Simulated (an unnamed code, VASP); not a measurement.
# Cross-check of W2N between VASP and the unnamed code, part 2 of 2

Wanted: the spread between two codes on one cell, functional and k mesh. The cell is taken from a series of runs on this material, whose earlier steps may have relaxed, scaled, displaced or heated it; both programs get it as it stands.

VASP 6.6.1 and the unnamed code.

So far: The structure; VASP: zone-centre phonons, PBE.

## 3. The unnamed code: zone-centre phonons, PBE

Level of this step: the unnamed code beside VASP: Kohn-Sham DFT, plane waves, PBE (unnamed code).

The unnamed code runs on its PAW soft_1 files.

The same cell, functional, mesh and smearing now go to the unnamed code, which takes its cutoff from its data sets.

Contents of input.yaml:

```yaml
crystal:
  lattice:
    - [2.9186573053, 0.0, 0.0]
    - [-1.4593286527, 2.4072679729, 0.0]
    - [0.0, 0.0, 29.6237063742]
  atoms:
    - { symbol: "N", position: [0.0, 0.0, 0.3375674831] }
    - { symbol: W, position: [0.3409123853, 0.6818247706, 0.3846522305] }
    - { symbol: W, position: [0.6590876147, 0.3181752294, 0.2904827357] }
  periodic: [true, true, false]
kpoints:
  mp_grid: { grid: [18, 18, 1] }
hamiltonian:
  xc: pbe
  pseudopotentials: { kind: paw, paw: { folder: soft_1 } }
scf:
  occupations: { method: methfessel_paxton, width: 0.2 }
output:
  eigenvalues: true
phonons:
  method: dfpt
```

The run is started by

```
$ dft run input.yaml --threads 4 --pin off --max-ram 16384MiB --backend cpu --events-out ev --progress --plain --runs-dir out
```

Numbers of over 12 decimals in the logs are rounded to 6 here.

The program printed:

```text
Warning: crystal.symmetry: narrowed to the stabiliser of the run's FFT grids — unitary ops 4 → 2. A phonons.method: dfpt run fills in the rows of the dynamical matrix that it does not solve by its symmetry operations, which is exact only for operations that map its FFT grids onto themselves: filled in by any other, the frequencies could depend on the order in which like atoms are typed, or, by more than the grids' own error, on where the crystal sits among the grids' points. Excluded: 2 operations. The run can therefore solve more perturbations, solve them on more k-points, or both, and cost more. [rest of the remark cut]
Engine: dft, aarch64-unknown-linux-gnu
Pseudopotentials: kind: paw
Pseudopotential: N, paw, valence charge 5, recommended cutoff 420 eV (normal), soft_1/N.paw
Pseudopotential: W, paw, valence charge 14, recommended cutoff 420 eV (normal), soft_1/W.paw
Functional definition: PBE
  parameter kappa = 0.804
  parameter beta = 0.066725
  exchange = pbe_x(kappa = kappa, mu = beta*pi^2/3)
  correlation = pbe_c(beta = beta)
Crystal: 3 atoms, lattice volume = 208.136 Å³
Basis set: ecut = 420 eV, 4083 PW (Γ), exchange–correlation on 40×40×400 points (8 copies of the dense FFT grid, shifted against one another)
Bands: 21, of which v1, the nominal top of the filled ones, is band 17 counted from 1 (16 counted from 0)
Symmetry: 4 space group operations
k-points: 91 of 324 (irreducible under 2 space group operations, time reversal used)
Non-local potential: N, projectors of the file, l = 0: 2, l = 1: 2, l = 2: 1
Non-local potential: W, projectors of the file, l = 0: 3, l = 1: 2, l = 2: 2, l = 3: 1
PAW form: soft (Blöchl's): semilocal exchange-correlation on the pseudo side does not see the compensation charge
PAW one-centre angular grid: N, 110 points (default); XC on 64 Gauss nodes
PAW one-centre angular grid: W, 590 points (default); XC on 64 Gauss nodes
Initial density: superposition of atomic densities (neutral atoms: chi_scale 0, normalization atom)
Initial wavefunctions: pseudopotential atomic-orbital guess
Functional: x = pbe(κ = 0.804, μ = 0.219515), c = pbe(β = 0.066725)
SCF iter   1: F=—  HF=-21154.757282 eV  |F-HF|=—  |Δ(HF+E_count)|=         —  Δρ=5.34e-2  dr2=8.13e0  ethr=3.10e-3  ⟨swp⟩=11.5  Hψ=15546  notcnv=0
preconditioner: auto → LDOS  [metal: Δε(μ)=0.021 eV  Ē_g=8.223 eV  σ=0.200 eV  W_gap=0.09  n_scr=18 (ndim 8)  ℏωp=10.6 eV  f_vac=0.740  D(μ)=1.83/eV (n_scr^D=10)  β→1.0]
SCF iter   2: F=—  HF=-21153.351372 eV  |F-HF|=—  |Δ(HF+E_count)|=    1.41e0  S|Δr|=    0.00e0  Δρ=3.49e-2  dr2=2.42e0  ethr=3.10e-3  ⟨swp⟩=11.6  Hψ=24409  notcnv=0
automatic band count: the SCF goes on with 25 bands, as 21 were too few: they end inside the smearing window of the response
SCF iter   3: F=—  HF=-21152.858014 eV  |F-HF|=—  |Δ(HF+E_count)|=   4.93e-1  S|Δr|=    0.00e0  Δρ=4.15e-3  dr2=4.14e-2  ethr=3.10e-3  ⟨swp⟩=3.3  Hψ=5673  notcnv=0  defer=164
SCF iter   4: F=—  HF=-21152.863542 eV  |F-HF|=—  |Δ(HF+E_count)|=   5.53e-3  S|Δr|=    0.00e0  Δρ=1.41e-3  dr2=3.15e-3  ethr=1.25e-4  ⟨swp⟩=3.4  Hψ=4410  notcnv=0  defer=164
SCF iter   5: F=—  HF=-21152.862490 eV  |F-HF|=—  |Δ(HF+E_count)|=   1.05e-3  S|Δr|=    0.00e0  Δρ=3.93e-4  dr2=1.94e-4  ethr=9.53e-6  ⟨swp⟩=4.2  Hψ=5226  notcnv=0  defer=164
SCF iter   6: F=—  HF=-21152.862597 eV  |F-HF|=—  |Δ(HF+E_count)|=   1.07e-4  S|Δr|=    0.00e0  Δρ=1.73e-4  dr2=1.16e-4  ethr=5.89e-7  ⟨swp⟩=4.0  Hψ=5205  notcnv=0  defer=164
SCF iter   7: F=—  HF=-21152.862579 eV  |F-HF|=—  |Δ(HF+E_count)|=   1.86e-5  S|Δr|=    0.00e0  Δρ=4.89e-5  dr2=4.94e-6  ethr=3.51e-7  ⟨swp⟩=3.5  Hψ=4176  notcnv=0  defer=164
SCF iter   8: F=—  HF=-21152.862578 eV  |F-HF|=—  |Δ(HF+E_count)|=   7.26e-7  S|Δr|=    0.00e0  Δρ=1.25e-5  dr2=3.61e-7  ethr=1.50e-8  ⟨swp⟩=3.4  Hψ=4489  notcnv=0  defer=164
SCF iter   9: F=—  HF=-21152.862560 eV  |F-HF|=—  |Δ(HF+E_count)|=   1.76e-5  S|Δr|=    0.00e0  Δρ=4.69e-6  dr2=3.41e-8  ethr=1.09e-9  ⟨swp⟩=3.9  Hψ=4404  notcnv=0  defer=164
SCF iter  10: F=—  HF=-21152.862560 eV  |F-HF|=—  |Δ(HF+E_count)|=   6.98e-9  S|Δr|=    0.00e0  Δρ=6.54e-7  dr2=6.80e-10  ethr=1.03e-10  ⟨swp⟩=3.7  Hψ=4741  notcnv=0  defer=164
SCF iter  11: F=—  HF=-21152.862560 eV  |F-HF|=—  |Δ(HF+E_count)|=   8.03e-9  S|Δr|=    0.00e0  Δρ=1.09e-7  dr2=2.09e-11  ethr=2.06e-12  ⟨swp⟩=4.8  Hψ=5622  notcnv=0  defer=164
SCF iter  12: F=-21152.862560 eV  HF=-21152.862560 eV  |F-HF|=7.28e-12  |Δ(HF+E_count)|=  3.78e-10  S|Δr|=    0.00e0  Δρ=2.16e-8  dr2=6.62e-13  ethr=1.00e-12  ⟨swp⟩=26.1  Hψ=20680  notcnv=0
SCF 1 converged in 12 iterations: F = -21152.862560 eV  dr2 = 6.62e-13
  greatest PAW one-centre occupation: 0.999 electrons in one spin orbital (limit 2), on the W atom at site 2 (counted from 0), in its partial waves of l = 0
DFPT response loops at Γ: preconditioner auto → none (partly filled bands, converged f_vac=0.747); β = 0.50; Broyden in place of MSR1
SCF converged after 12 iterations
Stability not checked: this state was not tested for a lower state beside it, because cold or Methfessel-Paxton smearing, or corrected tetrahedra, fill the levels in a way that the test cannot read (fill_not_monotonic; see scf.lower_state_search)
Free energy (F): -21152.862560 eV
Harris-Foulkes:  -21152.862560 eV  (|F-HF|=7.28e-12)
Internal energy: -21152.862205 eV  (E = F + TS)
E sigma→0 (E₀):  -21152.862471 eV
Entropy (-TS):   -0.000355 eV (-0.118 meV/atom)
Fermi energy:    -5.190269 eV
--- Per-component energies (eV) ---
  E_band       = -1033.435585
  E_kinetic    = 966.921482
  E_local      = -83097.739693  (includes V_loc(G=0)·N_el)
  E_nonlocal   = -15.324336
  E_hartree    = 40994.635817
  E_xc         = -590.741369
  E_vxc        = -532.677232  (∫ρ·V_xc dr)
  E_paw        = -17283.049915  (= ΣΔE_a)
  E_vpaw       = -343.888543  (= ΣTr[D̂ρ^β])
  E_aug_tail   = 0.001118  (compensation charges beyond the density's cutoff)
  E_ewald      = 37872.434691
  E_smearing   = -0.000355  (= −TS)
  E_closure    = 0.000000  (closes the sum)
  Σ components = -21152.862560   (vs F -21152.862560, Δ=0.00e0)
--- Band table (eV; the first three rows and the last of 91) ---
  k-point 0: bands = [... 13 lower, -6.8429, -6.7639, -6.5044, -5.8755, -5.7823, -5.0189, -4.1688, -4.0621, ... 4 higher]
  k-point 1: bands = [... 13 lower, -6.7237, -6.6972, -6.6511, -6.3098, -5.4692, -5.0694, -4.2464, -4.0651, ... 4 higher]
  k-point 2: bands = [... 13 lower, -7.2169, -6.7212, -6.3706, -6.3304, -5.3397, -5.0989, -4.4935, -3.8765, ... 4 higher]
  k-point 90: bands = [... 13 lower, -7.0890, -7.0675, -6.5100, -4.9636, -4.0803, -3.4700, -2.6335, -2.0137, ... 4 higher]
  ° read free of the cell's end (the report's vacuum.weakly_bound_levels)
--- Phonons (Γ-DFPT): 9 representative perturbations + reference, on 91 of 324 k-points (Σ response iterations 46) ---
  ASR residual: 8.976e-5 → 0.000e0 eV/Å²; symmetrization residual: 8.202e-6 eV/Å²
  The last average, over the group as it would stand without the narrowing to the FFT grids, took up to 2.250e-6 eV/Å² of the zone centre's force constants
  ASR residual per site (eV/Å²): 2.03e-5 8.98e-5 8.97e-5
  Γ frequencies (cm⁻¹): 0.00 0.00 0.00 71.50 80.32 139.10 210.19 257.30 602.23
  non-analytic LO–TO correction: not included (Born effective charges unavailable; polar crystals: no LO–TO splitting at Γ)
```

The job ended after 2.4 min (4 threads of Arm Neoverse V1, shared host; peak memory 1.4 GiB).

## 4. Differences

Known differences besides the potentials themselves: the unnamed code cuts the interaction across the vacuum, VASP repeats the sheet with a dipole correction (LDIPOL); the data sets hold 33 valence electrons in the unnamed code (on its PAW soft_1 files) and 17 in VASP; the cutoff is 420 eV in the unnamed code and 600 eV in VASP. Total energies have different zeros and are not compared.

Both answers:

| quantity | unnamed code | VASP | difference |
| --- | --- | --- | --- |
| frequency 1 of the sorted lists (cm⁻¹) | 0.0 | -33.6 | +33.6 |

That frequency is where the two lists differ most. Here are all the zone-centre modes by rising frequency (cm⁻¹; imaginary ones negative). Three are rigid translations and should lie at zero:

| program | modes |
| --- | --- |
| unnamed code | 0.0, 0.0, 0.0, 71.5, 80.3, 139.1, 210.2, 257.3, 602.2 |
| VASP | -33.6, -0.1, 0.0, 73.8, 82.3, 140.4, 227.9, 269.8, 572.2 |

Not compared: the zone-centre modes one by one (VASP has an acoustic mode far from zero). Where the cell holds vacuum, a pressure given here is an average over it and none of the material.

## 5. Outcome

```json
{"difference in frequency 1 of the sorted lists (zone-centre phonons, PBE)": "34 cm⁻¹"}
```

In words: The difference in frequency 1 of the sorted lists is 34 cm⁻¹ (zone-centre phonons, PBE). The data sets hold unlike numbers of valence electrons (33 in the unnamed code and 17 in VASP), so part of the differences may come from the potentials. What causes the difference of the zone-centre phonons, PBE pair stays open here. Such differences can come from data sets, numerical settings and the points named under the comparisons, not from the functional's error against experiment.

## Correction: the dipole correction in a response run

The run discussed here is shown in an earlier part, not in this one.

The input of VASP's phonon run of W2N at PBE combines linear response (IBRION = 8) with the dipole correction (LDIPOL). VASP doesn't warn of that, but in this version the combination can spoil the modes that move atoms along the normal. The modes show it: a free slab can be moved in any direction at no cost, so three of them must be zero, yet only two lie within 10 cm⁻¹ of zero.

The rerun leaves the dipole correction out. Changes to INCAR:

```diff
-LDIPOL = .TRUE.
-IDIPOL = 3
-DIPOL = 0.5 0.5 0.338
-LVHAR = .TRUE.
-KPAR = 2
+KPAR = 8
```

KPAR shares the k points among the ranks. The runs of the test:

| run | LDIPOL |
| --- | --- |
| first run | on |
| rerun | off |
| finite displacements | on |

The modes in cm⁻¹, with imaginary ones negative and each column sorted, so that a row need not be the same vibration throughout:

| no. | first run | rerun | finite displacements | unnamed code, unchanged |
| --- | --- | --- | --- | --- |
| 1 | -33.6 | -0.5 | -0.1 | 0.0 |
| 2 | -0.1 | -0.1 | 0.0 | 0.0 |
| 3 | 0.0 | 0.0 | 0.0 | 0.0 |
| 4 | 73.8 | 73.8 | 73.8 | 71.5 |
| 5 | 82.3 | 82.3 | 82.3 | 80.3 |
| 6 | 140.4 | 140.6 | 140.3 | 139.1 |
| 7 | 227.9 | 227.9 | 226.8 | 210.2 |
| 8 | 269.8 | 269.8 | 269.4 | 257.3 |
| 9 | 572.2 | 615.6 | 615.6 | 602.2 |

Finite displacements (IBRION = 6) are an independent check, and do work with the dipole correction. Row by row, the rerun and that check differ by at most 1.2 cm⁻¹. The first run was on 2 MPI ranks of AMD EPYC 9R45 (Zen 5), shared host. The new runs used another build of VASP 6.6.1, on 8 MPI ranks of AMD EPYC (Zen 3) in a virtual machine, shared host.

Row by row, the first run and the rerun differ most at no. 1 (-33.6 against -0.5 cm⁻¹) and no. 9 (572.2 against 615.6 cm⁻¹). Row by row, the rerun and the unnamed code differ most at no. 7 (227.9 against 210.2 cm⁻¹), no. 8 (269.8 against 257.3 cm⁻¹) and no. 9 (615.6 against 602.2 cm⁻¹). The new values replace the first ones. The other numbers above are still those of the first settings.

[Lines on the potential files, build, host, timing and source positions are cut from VASP's logs without a mark.]

[Logs are printed without paths, hosts, clocks, repeated set-up lines and the standing remarks that a program may print on its own settings, such as how far it seeks lower states.]

[Hosts, paths, dates, database ids (printed as entryN), source tags and the programs' standing remarks are cut or masked in the printed files.]

[VASP runs that did not converge can be left out without a line of their own.]
